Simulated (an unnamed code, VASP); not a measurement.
# ReP2 in VASP and in the unnamed code

```
Re P
1.0
     2.67049    0.00000    0.00000
    -1.33524    2.31271    0.00000
     0.00000    0.00000    7.31623
Re P
1 2
Direct
  0.00000 0.00000 0.50000
  0.00000 0.00000 0.15935
  0.00000 0.00000 0.84065
```

Alike in both runs: task relaxation of cell and atoms; functional PBE; k mesh 18 × 18 × 6; occupations gaussian, width 0.1 eV; no spin polarisation.

|  | VASP | unnamed code |
| --- | --- | --- |
| version | VASP 6.6.1 | unnamed code |
| potentials or method | VASP PAW PBE potentials, release 64 (Re, P) | scalar-relativistic, plane waves, PAW |
| plane-wave cutoff (eV) | 600 | 420 |
| valence electrons in the cell | 17 | 25 |

```tsv
	VASP	unnamed code	unnamed code less VASP
gap on the k mesh at the Fermi level, each at its own relaxed structure (eV)	none	none	-
relaxed volume (Å³/atom)	15.15	15.17	+0.018
relaxed length of the cell vector where the two differ most in proportion (Å)	2.652	2.654	+0.0023
```

A gap of «none» marks a metal or a gap that the smearing closes. VASP's potentials hold 17 valence electrons a cell and the unnamed code's 25, so a difference there can come from the potentials and not from the codes.

Spin-orbit coupling is off throughout. Noted on VASP's run: too few bands were computed for a metal, which may touch its energy and stress.

How long it took:

|  | VASP | unnamed code |
| --- | --- | --- |
| wall time | not given | 19 s |
| run on | 1 core | 1 thread |
| processor | Intel Xeon Platinum 8488C (Sapphire Rapids) | Intel Xeon 6975P-C (Granite Rapids) |
| launch command | `mpirun -np 1 vasp_std > vasp.out` | `dft run input.yaml --threads 1 --pin off --max-ram 2560MiB --backend cpu --events-out ev --progress --plain --runs-dir out` |

Each time is that of a single run on a host shared with other jobs, which can slow it. The unnamed code's time covers its whole relaxation, of 6 steps. The unnamed code was a development build. These times show the scale of the cost.

Refining the calculation:

There is a warning in the output of the VASP run above:

```
Your highest band is occupied at some k-points! Unless you are
performing a calculation for an insulator or semiconductor, without
unoccupied bands, you have included TOO FEW BANDS!! Please increase
the parameter NBANDS in file INCAR to ensure that the highest band
is unoccupied at all k-points. It is always recommended to include
a few unoccupied bands to accelerate the convergence of
molecular-dynamics runs (even for insulators or semiconductors),
since the presence of unoccupied bands improves wavefunction
prediction and helps to suppress 'band-crossings'.
```

With 12 bands the highest one wasn't always empty. A run without an empty band can't tell whether further states should be occupied, and if they should, its results are off.

The run was repeated with this line in the INCAR, all else as before:

```
NBANDS = 18
```

The warning no longer appears.

|  | first run | second run |
| --- | --- | --- |
| relaxed volume per atom (Å³) | 15.15 | 15.15 |
| relaxed length of the first cell vector (Å) | 2.652 | 2.652 |

Here the values hardly move, which could only be known by checking.

Both runs used VASP 6.6.1, the later one in a build with local bug fixes.
